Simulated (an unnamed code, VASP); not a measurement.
**Cross-check of TeWS between VASP and the unnamed code**

Wanted: the spread between two codes on one cell, functional and k mesh. The cell is taken from a series of runs on this material, whose earlier steps may have relaxed, scaled, displaced or heated it; both programs get it as it stands.

Method: plane waves, with VASP 6.6.1 beside it; PBEsol, in the unnamed code.

### Step 1. Starting point

The cell holds 3 atoms: 1 W, 1 S and 1 Te. Its edges and angles: a = 3.316 Å, b = 3.242 Å, c = 30.400 Å, α = 90.0°, β = 90.0°, γ = 120.8°. Vacuum lies along c.

Structure file:

```xyz
3
Lattice="3.3164 0.0000 0.0000 -1.6582 2.7860 0.0000 0.0000 0.0000 30.4000" Properties=species:S:1:pos:R:3
W     0.0000    1.8484   10.1104
S     1.6582    0.9342   11.6063
Te    1.6582    0.9320    8.1833
```

### Step 2. VASP: zone-centre phonons, PBEsol

Second derivatives magnify differences that forces hide, and they need a tight electronic threshold.

Lines of VASP's logs that name or quote its potential files are left out.

File INCAR:

```
SYSTEM = TeWS
PREC = Accurate
ENCUT = 600
EDIFF = 1E-08
NELM = 120
ISMEAR = 0
SIGMA = 0.01
LREAL = .FALSE.
ALGO = Normal
GGA = PS
NBANDS = 15
LASPH = .TRUE.
LORBIT = 11
LWAVE = .FALSE.
LCHARG = .FALSE.
ISIF = 2
LDIPOL = .TRUE.
IDIPOL = 3
DIPOL = 0.5 0.5 0.328
LVHAR = .TRUE.
IBRION = 8
GGA_COMPAT = .FALSE.
EFERMI = MIDGAP
NELMDL = -8
KPAR = 2
```

File POSCAR:

```
TeWS
1.0
    3.3164321266      0.0000000000      0.0000000000
   -1.6582160633      2.7859510374      0.0000000000
    0.0000000000      0.0000000000     30.4000000000
W S Te
1 1 1
Direct
    0.3317444508      0.6634889016      0.3325777569
    0.6676606913      0.3353213826      0.3817876432
    0.6672615246      0.3345230491      0.2691872314
```

File KPOINTS:

```
Automatic mesh
0
Gamma
9 9 1
0 0 0
```

PAW data sets: W, S and Te (PBE family, release 64).

On the command line:

```sh
> mpirun -np 2 vasp_std
```

Numbers of over 12 decimals in the logs are rounded to 6 here.

The program printed:

```text
[banner, memory and clock lines left out]
running    2 mpi-ranks, on    1 nodes
 distrk:  each k-point on    1 cores,    2 groups
 distr:  one band on    1 cores,    1 groups

 POSCAR found type information on POSCAR W S Te
 POSCAR found :  3 types and       3 ions
|                                                                             |
|               ----> ADVICE to this user running VASP <----                  |
|                                                                             |
|     You enforced a specific xc type in the INCAR file but a different       |
|     [... a line on the potential file left out ...]
|     I HOPE YOU KNOW WHAT YOU ARE DOING!                                     |
|                                                                             |

 LDA part: xc-table for (Slater+PW92), standard interpolation
 POSCAR, INCAR and KPOINTS ok, starting setup
 FFT: planning ... GRIDC
 FFT: planning ... GRID_SOFT
 FFT: planning ... GRID
 WAVECAR not read
 entering main loop
       N       E                     dE             d eps       ncg     rms          rms(c)
DAV:   1     0.136772173847E+03    0.13677E+03   -0.59285E+03   750   0.935E+02
DAV:   2    -0.668818919691E+01   -0.14346E+03   -0.13336E+03  1293   0.158E+02
DAV:   3    -0.236015254628E+02   -0.16913E+02   -0.16596E+02  1058   0.680E+01
DAV:   4    -0.240371866801E+02   -0.43566E+00   -0.43269E+00   970   0.136E+01
DAV:   5    -0.240500763600E+02   -0.12890E-01   -0.12884E-01  1153   0.220E+00
DAV:   6    -0.240502473339E+02   -0.17097E-03   -0.17096E-03  1049   0.224E-01
DAV:   7    -0.240502540207E+02   -0.66868E-05   -0.66867E-05  1183   0.386E-02
DAV:   8    -0.240502540845E+02   -0.63775E-07   -0.63696E-07  1064   0.326E-03    0.251E+01
DAV:   9    -0.231274913317E+02    0.92276E+00   -0.19825E+00  1112   0.109E+01    0.115E+01
DAV:  10    -0.229884349210E+02    0.13906E+00   -0.95834E-01   988   0.671E+00    0.427E+00
DAV:  11    -0.229531076141E+02    0.35327E-01   -0.16454E-01   939   0.336E+00    0.872E-01
DAV:  12    -0.229501482986E+02    0.29593E-02   -0.18490E-02  1044   0.999E-01    0.480E-01
DAV:  13    -0.229486340183E+02    0.15143E-02   -0.68852E-03   939   0.532E-01    0.231E-01
DAV:  14    -0.229486150099E+02    0.19008E-04   -0.10684E-03  1009   0.214E-01    0.139E-01
[...]
DAV:  26    -0.229492170838E+02   -0.24532E-05   -0.46454E-08   822   0.596E-04    0.611E-04
DAV:  27    -0.229492185156E+02   -0.14319E-05   -0.22872E-08   773   0.589E-04    0.189E-04
DAV:  28    -0.229492190617E+02   -0.54608E-06   -0.32815E-09   713   0.285E-04    0.192E-04
DAV:  29    -0.229492192291E+02   -0.16737E-06   -0.35200E-10   725   0.130E-04    0.159E-04
DAV:  30    -0.229492194198E+02   -0.19071E-06   -0.79572E-10   592   0.128E-04    0.490E-05
DAV:  31    -0.229492194563E+02   -0.36546E-07    0.45665E-10   788   0.661E-05    0.154E-05
DAV:  32    -0.229492194739E+02   -0.17585E-07    0.75253E-10   620   0.348E-05    0.586E-06
DAV:  33    -0.229492194775E+02   -0.35429E-08    0.83431E-10   725   0.201E-05
   1 F= -.22949219E+02 E0= -.22949219E+02  d E =0.000000E+00
 Linear response reoptimize wavefunctions to high precision
DAV:   1    -0.229492194783E+02   -0.82855E-09    0.85804E-10   655   0.107E-05
DAV:   2    -0.229492194783E+02   -0.13642E-10    0.85982E-10   767   0.446E-06
 Linear response DOF=           9
 Linear response progress:
  Degree of freedom:   1/  9
       N       E                     dE             d eps       ncg     rms          rms(c)
RMM:   1    -0.116531008992E+00   -0.11653E+00   -0.10459E-01  2230   0.178E+00
RMM:   2    -0.112085163445E+00    0.44458E-02   -0.34382E-03  1924   0.357E-01    0.164E-01
RMM:   3    -0.111626423922E+00    0.45874E-03   -0.29501E-04  1972   0.917E-02    0.974E-02
RMM:   4    -0.111482745586E+00    0.14368E-03   -0.31838E-04  1929   0.105E-01    0.123E-02
[...]
RMM:  19    -0.144674345644E+00    0.21021E-06   -0.66666E-09  1400   0.294E-05    0.432E-06
RMM:  20    -0.144674273699E+00    0.71945E-07   -0.47748E-09  1350   0.136E-05    0.229E-06
RMM:  21    -0.144674276870E+00   -0.31708E-08    0.23748E-09  1304   0.748E-06    0.175E-06
 first order change of Fermi-energy   0.82822E+00
 force on displaced ion       1 direction 3 :   0.000  -0.197 -24.070
 Linear response progress:
  Degree of freedom:   4/  9
       N       E                     dE             d eps       ncg     rms          rms(c)
RMM:   1    -0.962389622421E-01   -0.96239E-01    0.21255E-02  3001   0.206E+00
RMM:   2    -0.946788191744E-01    0.15601E-02   -0.27400E-03  1989   0.387E-01    0.139E-01
RMM:   3    -0.948719727837E-01   -0.19315E-03   -0.14652E-04  2047   0.755E-02    0.796E-02
RMM:   4    -0.951374853764E-01   -0.26551E-03   -0.76809E-05  2041   0.449E-02    0.147E-02
RMM:   5    -0.950915437742E-01    0.45942E-04   -0.28734E-06  2190   0.106E-02    0.567E-03
RMM:   6    -0.950655261641E-01    0.26018E-04   -0.34559E-07  2170   0.381E-03    0.249E-03
RMM:   7    -0.950744224868E-01   -0.88963E-05   -0.17836E-07  2136   0.135E-03    0.644E-04
RMM:   8    -0.950734908089E-01    0.93168E-06   -0.25065E-08  2251   0.359E-04    0.134E-04
RMM:   9    -0.950728430561E-01    0.64775E-06   -0.12914E-08  2252   0.101E-04    0.751E-05
[...]
Degree of freedom:   6/  9
       N       E                     dE             d eps       ncg     rms          rms(c)
RMM:   1    -0.175569150212E+00   -0.17557E+00   -0.17741E-02  2036   0.233E+00
RMM:   2    -0.151098957261E+00    0.24470E-01   -0.11347E-02  1276   0.690E-01    0.403E-01
RMM:   3    -0.146473536077E+00    0.46254E-02   -0.18947E-02  1395   0.503E-01    0.361E-01
[... 4 lines left out ...]
RMM:   8    -0.144804744996E+00   -0.93522E-04   -0.31643E-06  1340   0.729E-03    0.267E-03
RMM:   9    -0.144839402821E+00   -0.34658E-04   -0.57598E-07  1341   0.274E-03    0.170E-03
RMM:  10    -0.144912473624E+00   -0.73071E-04   -0.22534E-06  1345   0.492E-03    0.913E-04
RMM:  11    -0.144925399261E+00   -0.12926E-04   -0.61169E-07  1378   0.187E-03    0.381E-04
RMM:  12    -0.144933532431E+00   -0.81332E-05    0.37742E-09  1397   0.125E-03    0.210E-04
RMM:  13    -0.144934187847E+00   -0.65542E-06   -0.16299E-07  1438   0.125E-03    0.156E-04
RMM:  14    -0.144935646547E+00   -0.14587E-05   -0.94088E-07  1420   0.579E-04    0.750E-05
RMM:  15    -0.144934538802E+00    0.11077E-05   -0.10995E-07  1442   0.332E-04    0.520E-05
RMM:  16    -0.144932420406E+00    0.21184E-05   -0.12037E-07  1466   0.253E-04    0.286E-05
RMM:  17    -0.144931747174E+00    0.67323E-06   -0.18002E-07  1410   0.827E-05    0.933E-06
RMM:  18    -0.144931263269E+00    0.48391E-06   -0.28261E-08  1398   0.423E-05    0.411E-06
RMM:  19    -0.144931166916E+00    0.96353E-07    0.11992E-08  1340   0.171E-05    0.271E-06
RMM:  20    -0.144931173427E+00   -0.65115E-08   -0.13908E-08  1283   0.986E-06    0.114E-06
 first order change of Fermi-energy  -0.24559E+01
 force on displaced ion       2 direction 3 :   0.000  -0.476 -18.425
 Linear response progress:
  Degree of freedom:   7/  9
       N       E                     dE             d eps       ncg     rms          rms(c)
RMM:   1    -0.344956980061E-01   -0.34496E-01    0.45196E-03  2869   0.964E-01
RMM:   2    -0.339734920677E-01    0.52221E-03   -0.11319E-03  2043   0.233E-01    0.665E-02
RMM:   3    -0.339841384007E-01   -0.10646E-04   -0.55814E-05  2024   0.446E-02    0.397E-02
RMM:   4    -0.339980769646E-01   -0.13939E-04   -0.13476E-05  2076   0.203E-02    0.104E-02
RMM:   5    -0.339992905760E-01   -0.12136E-05   -0.13365E-06  2197   0.540E-03    0.270E-03
RMM:   6    -0.339883343121E-01    0.10956E-04   -0.10853E-07  2125   0.260E-03    0.431E-04
RMM:   7    -0.339887260361E-01   -0.39172E-06   -0.42006E-08  2215   0.398E-04    0.353E-04
RMM:   8    -0.339886551353E-01    0.70901E-07    0.80784E-10  2246   0.140E-04    0.549E-05
RMM:   9    -0.339885571447E-01    0.97991E-07    0.22737E-08  2285   0.367E-05    0.212E-05
RMM:  10    -0.339885353597E-01    0.21785E-07   -0.43393E-09  2297   0.117E-05    0.131E-05
RMM:  11    -0.339885167282E-01    0.18631E-07   -0.69421E-09  2252   0.630E-06    0.279E-06
RMM:  12    -0.339885150148E-01    0.17134E-08   -0.71949E-09  1946   0.245E-06    0.151E-06
 first order change of Fermi-energy  -0.21576E-03
 force on displaced ion       3 direction 1 :  -7.064  -0.002   0.000
 Linear response progress:
  Degree of freedom:   8/  9
       N       E                     dE             d eps       ncg     rms          rms(c)
RMM:   1    -0.336241878847E-01   -0.33624E-01    0.13891E-03  1716   0.949E-01
RMM:   2    -0.330523911579E-01    0.57180E-03   -0.10858E-03  1232   0.228E-01    0.653E-02
RMM:   3    -0.330582627052E-01   -0.58715E-05   -0.48954E-05  1232   0.435E-02    0.389E-02
RMM:   4    -0.330686558350E-01   -0.10393E-04   -0.10324E-05  1270   0.199E-02    0.101E-02
RMM:   5    -0.330692489844E-01   -0.59315E-06   -0.91244E-07  1346   0.597E-03    0.313E-03
RMM:   6    -0.330644541695E-01    0.47948E-05   -0.31811E-07  1306   0.262E-03    0.159E-03
RMM:   7    -0.330591748291E-01    0.52793E-05   -0.36550E-08  1294   0.129E-03    0.346E-04
RMM:   8    -0.330591709047E-01    0.39245E-08   -0.20609E-09  1381   0.219E-04    0.254E-04
 first order change of Fermi-energy  -0.36314E-02
 force on displaced ion       3 direction 2 :   0.000  -7.213   0.306
 Linear response progress:
  Degree of freedom:   9/  9
       N       E                     dE             d eps       ncg     rms          rms(c)
RMM:   1    -0.108840043513E+00   -0.10884E+00    0.48987E-02  2096   0.163E+00
RMM:   2    -0.921278521877E-01    0.16712E-01   -0.84698E-03  1305   0.587E-01    0.308E-01
RMM:   3    -0.876842471267E-01    0.44436E-02   -0.17070E-02  1421   0.452E-01    0.229E-01
RMM:   4    -0.860373091960E-01    0.16469E-02   -0.14005E-03  1226   0.177E-01    0.159E-01
RMM:   5    -0.860569187777E-01   -0.19610E-04   -0.21776E-04  1274   0.681E-02    0.712E-02
RMM:   6    -0.861924277711E-01   -0.13551E-03   -0.10600E-04  1321   0.504E-02    0.269E-02
RMM:   7    -0.863181855320E-01   -0.12576E-03   -0.90527E-06  1330   0.168E-02    0.704E-03
RMM:   8    -0.863565837467E-01   -0.38398E-04   -0.77130E-07  1356   0.464E-03    0.495E-03
RMM:   9    -0.864318412740E-01   -0.75258E-04   -0.24563E-06  1321   0.605E-03    0.156E-03
RMM:  10    -0.864687017478E-01   -0.36860E-04   -0.75619E-07  1344   0.292E-03    0.801E-04
RMM:  11    -0.865103405796E-01   -0.41639E-04   -0.11580E-06  1367   0.310E-03    0.650E-04
RMM:  12    -0.865142396773E-01   -0.38991E-05   -0.54208E-07  1464   0.177E-03    0.280E-04
RMM:  13    -0.865209215119E-01   -0.66818E-05   -0.42411E-07  1414   0.116E-03    0.260E-04
RMM:  14    -0.865206617882E-01    0.25972E-06   -0.95023E-07  1485   0.870E-04    0.138E-04
RMM:  15    -0.865196909485E-01    0.97084E-06   -0.62536E-07  1441   0.401E-04    0.590E-05
RMM:  16    -0.865181828270E-01    0.15081E-05   -0.16813E-07  1472   0.285E-04    0.589E-05
RMM:  17    -0.865168139481E-01    0.13689E-05   -0.29292E-07  1427   0.142E-04    0.287E-05
RMM:  18    -0.865163049630E-01    0.50899E-06   -0.80419E-08  1399   0.574E-05    0.975E-06
RMM:  19    -0.865160865533E-01    0.21841E-06   -0.41021E-08  1396   0.288E-05    0.652E-06
RMM:  20    -0.865160788744E-01    0.76788E-08   -0.15190E-08  1355   0.171E-05    0.317E-06
 first order change of Fermi-energy  -0.36807E+00
 force on displaced ion       3 direction 3 :   0.000   0.300 -15.849
 Linear response finished
```

Hardware: 2 MPI ranks of Intel Xeon Platinum 8259CL at 2.50GHz (Skylake/Cascade Lake), shared host.

Parts of OUTCAR (step 2):

```text
ion  position               nearest neighbor table
   1  0.332  0.663  0.333-   2 2.40   2 2.41   2 2.41   3 2.68   3 2.70   3 2.70
   2  0.668  0.335  0.382-   1 2.40   1 2.41   1 2.41
   3  0.667  0.335  0.269-   1 2.68   1 2.70   1 2.70

  LATTYP: Found a base centered orthorhombic cell.
 ALAT       =     3.3164321266
 B/A-ratio  =     1.6800892833
 C/A-ratio  =     9.1664773587

 Subroutine GETGRP returns: Found  2 space group operations
 (whereof  2 operations were pure point group operations)

The static configuration has the point symmetry C_1h.

 Found     25 irreducible k-points:

   k-points           NKPTS =     25   k-points in BZ     NKDIM =     25   number of bands    NBANDS=     15

   dimension x,y,z NGX =    28 NGY =   28 NGZ =  250
   dimension x,y,z NGXF=    56 NGYF=   56 NGZF=  500

   ENCUT  =  600.0 eV  44.10 Ry    6.64 a.u.   6.62  6.48 60.72*2*pi/ulx,y,z

   NELECT =      18.0000    total number of electrons

 k-points in reciprocal lattice and weights: Automatic mesh
   0.00000000  0.00000000  0.00000000       0.012
   0.11111111  0.00000000  0.00000000       0.049
   0.22222222  0.00000000  0.00000000       0.049
   0.33333333  0.00000000  0.00000000       0.049
   0.44444444  0.00000000  0.00000000       0.049
   0.00000000  0.11111111  0.00000000       0.025
   0.11111111  0.11111111  0.00000000       0.049
   0.22222222  0.11111111  0.00000000       0.049
   0.33333333  0.11111111  0.00000000       0.049
[...]
0.00000000  0.44444444  0.00000000       0.025
   0.11111111  0.44444444  0.00000000       0.025

 dipolmoment           0.000000      0.000000      0.071377 electrons x Angstroem

 average (electrostatic) potential at core
       1 -47.6704       2 -93.8867       3 -96.5943

  Total        0.2766808      2.3027247     -0.1129621      0.0000000      0.0010053      0.0000000
  in kB        1.5782340     13.1351317     -0.6443547      0.0000000      0.0057344      0.0000000
  external PRESSURE =       4.6896703 kB  Pullay stress =       0.0000000 kB

  energy-cutoff  :      600.00
  volume of cell :      280.88
      direct lattice vectors                 reciprocal lattice vectors
     3.316432127  0.000000000  0.000000000     0.301528860  0.179471927  0.000000000
    -1.658216063  2.785951037  0.000000000     0.000000000  0.358943853  0.000000000
     0.000000000  0.000000000 30.400000000     0.000000000  0.000000000  0.032894737

 POSITION                                       TOTAL-FORCE (eV/Angst)
 -----------------------------------------------------------------------------------
      0.00000      1.84845     10.11036         0.000000      0.000794     -0.012513
      1.65822      0.93419     11.60634        -0.000000     -0.000207     -0.024457
      1.65822      0.93196      8.18329        -0.000000     -0.000587      0.036970
 -----------------------------------------------------------------------------------
    total drift:                               -0.000000      0.000369     -0.000293

 Eigenvectors and eigenvalues of the dynamical matrix
 ----------------------------------------------------

   1 f  =   12.693991 THz    79.758695 2PiTHz  423.425948 cm-1    52.498103 meV
             X         Y         Z           dx          dy          dz
      0.000000  1.848448 10.110364     0.000000   -0.025398   -0.372777
      1.658216  0.934189 11.606344    -0.000000    0.060133    0.923671
      1.658216  0.931965  8.183292    -0.000000    0.000376    0.060073

   2 f  =    9.841813 THz    61.837938 2PiTHz  328.287561 cm-1    40.702452 meV
             X         Y         Z           dx          dy          dz
      0.000000  1.848448 10.110364    -0.000000    0.439979   -0.025284
      1.658216  0.934189 11.606344     0.000000   -0.891970    0.059385
      1.658216  0.931965  8.183292     0.000000   -0.080960    0.009393

   3 f  =    9.668758 THz    60.750600 2PiTHz  322.515061 cm-1    39.986753 meV
             X         Y         Z           dx          dy          dz
      0.000000  1.848448 10.110364    -0.440012    0.000000   -0.000000
      1.658216  0.934189 11.606344     0.894437    0.000000   -0.000000
      1.658216  0.931965  8.183292     0.079821    0.000000    0.000000

   4 f  =    6.526033 THz    41.004277 2PiTHz  217.685039 cm-1    26.989493 meV
             X         Y         Z           dx          dy          dz
      0.000000  1.848448 10.110364     0.000000   -0.018832    0.482934
      1.658216  0.934189 11.606344     0.000000   -0.018047    0.250060
      1.658216  0.931965  8.183292    -0.000000    0.031840   -0.838183

   5 f  =    4.599746 THz    28.901059 2PiTHz  153.431027 cm-1    19.023014 meV
             X         Y         Z           dx          dy          dz
      0.000000  1.848448 10.110364    -0.000000   -0.519835   -0.017904
      1.658216  0.934189 11.606344    -0.000000   -0.327237   -0.002972
      1.658216  0.931965  8.183292     0.000000    0.788007    0.037457

   6 f  =    4.559341 THz    28.647186 2PiTHz  152.083254 cm-1    18.855912 meV
             X         Y         Z           dx          dy          dz
      0.000000  1.848448 10.110364     0.520700   -0.000000   -0.000000
      1.658216  0.934189 11.606344     0.326550   -0.000000    0.000000
      1.658216  0.931965  8.183292    -0.788820    0.000000    0.000000

   7 f/i=    0.000345 THz     0.002168 2PiTHz    0.011510 cm-1     0.001427 meV
             X         Y         Z           dx          dy          dz
      0.000000  1.848448 10.110364     0.731615   -0.000000   -0.000000
      1.658216  0.934189 11.606344     0.305528   -0.000000   -0.000000
      1.658216  0.931965  8.183292     0.609419   -0.000000   -0.000000

   8 f/i=    0.000746 THz     0.004688 2PiTHz    0.024889 cm-1     0.003086 meV
             X         Y         Z           dx          dy          dz
      0.000000  1.848448 10.110364    -0.000000   -0.731566   -0.000251
      1.658216  0.934189 11.606344    -0.000000   -0.305537   -0.000059
      1.658216  0.931965  8.183292    -0.000000   -0.609474   -0.000299

   9 f/i=    0.795594 THz     4.998863 2PiTHz   26.538153 cm-1     3.290310 meV
             X         Y         Z           dx          dy          dz
      0.000000  1.848448 10.110364    -0.000000   -0.001592   -0.791740
      1.658216  0.934189 11.606344    -0.000000   -0.003339   -0.284195
      1.658216  0.931965  8.183292    -0.000000    0.004204   -0.540693

 ELASTIC MODULI CONTR FROM IONIC RELAXATION (kBar)
 Direction    XX          YY          ZZ          XY          YZ          ZX
 --------------------------------------------------------------------------------
 XX        -114.7700    -72.3458   -233.2094      0.0000     11.3196      0.0000
 YY         -72.3458   -107.7361   -222.0925      0.0000    -12.4618      0.0000
 ZZ        -233.2094   -222.0925   -566.7765      0.0000      1.0907      0.0000
 XY           0.0000      0.0000      0.0000     -9.9750     -0.0000     14.4136
 YZ          11.3196    -12.4618      1.0907     -0.0000   -272.5951     -0.0000
 ZX           0.0000      0.0000      0.0000     14.4136     -0.0000   -235.6414
 --------------------------------------------------------------------------------

 vacuum level on the upper side and lower side of the slab         3.336         1.938
```

This run has no spin polarisation, so a moment on W, if there is one, isn't seen. The gap is read on the k-mesh alone, so it is an upper bound where the band edges lie off the mesh. Energies printed during the response cycles are not total energies of the cell. The PAW data sets were made with PBE, which is usual practice but a small mismatch for other functionals. The data set W keeps the semicore shell frozen, which is cheaper and a little less accurate.

### Correction: the dipole correction in a response run

The input of VASP's phonon run in step 2 combines linear response (IBRION = 8) with the dipole correction (LDIPOL). VASP doesn't warn of that, but in this version the combination can spoil the modes that move atoms along the normal. The modes show it: a free slab can be moved in any direction at no cost, so three of them must be zero, yet only two lie within 10 cm⁻¹ of zero.

The rerun leaves the dipole correction out. Changes to INCAR:

```diff
-LDIPOL = .TRUE.
-IDIPOL = 3
-DIPOL = 0.5 0.5 0.328
-LVHAR = .TRUE.
-KPAR = 2
+KPAR = 8
```

KPAR shares the k points among the ranks. The runs side by side:

| run | LDIPOL |
| --- | --- |
| first run | on |
| rerun | off |
| finite displacements | on |

The modes in cm⁻¹, with imaginary ones negative and each column sorted, so that a row need not be the same vibration throughout:

| no. | first run | rerun | finite displacements |
| --- | --- | --- | --- |
| 1 | -26.5 | 0.0 | 0.0 |
| 2 | 0.0 | 0.0 | 0.0 |
| 3 | 0.0 | 0.0 | 0.0 |
| 4 | 152.1 | 152.1 | 152.1 |
| 5 | 153.4 | 153.4 | 153.4 |
| 6 | 217.7 | 219.0 | 218.9 |
| 7 | 322.5 | 322.6 | 322.5 |
| 8 | 328.3 | 328.2 | 328.1 |
| 9 | 423.4 | 406.6 | 406.6 |

Finite displacements (IBRION = 6) are an independent check, and do work with the dipole correction. Row by row, the rerun and that check differ by at most 0.1 cm⁻¹. The first run was on 2 MPI ranks of Intel Xeon Platinum 8259CL at 2.50GHz (Skylake/Cascade Lake), shared host. The new runs used another build of VASP 6.6.1, on 8 MPI ranks of AMD EPYC (Zen 3) in a virtual machine, shared host.

Row by row, the first run and the rerun differ most at no. 1 (-26.5 against 0.0 cm⁻¹) and no. 9 (423.4 against 406.6 cm⁻¹). These values supersede the first ones. Other numbers and conclusions above still rest on the first settings, and may be off too.

[end of part 1 of 2]

[Lines on the potential files, build, host, timing and source positions are cut from VASP's logs without a mark.]

[Logs are printed without paths, hosts, clocks, repeated set-up lines and the standing remarks that a program may print on its own settings, such as how far it seeks lower states.]

[Hosts, paths, dates, database ids (printed as entryN), source tags and the programs' standing remarks are cut or masked in the printed files.]

[VASP runs that did not converge can be left out without a line of their own.]
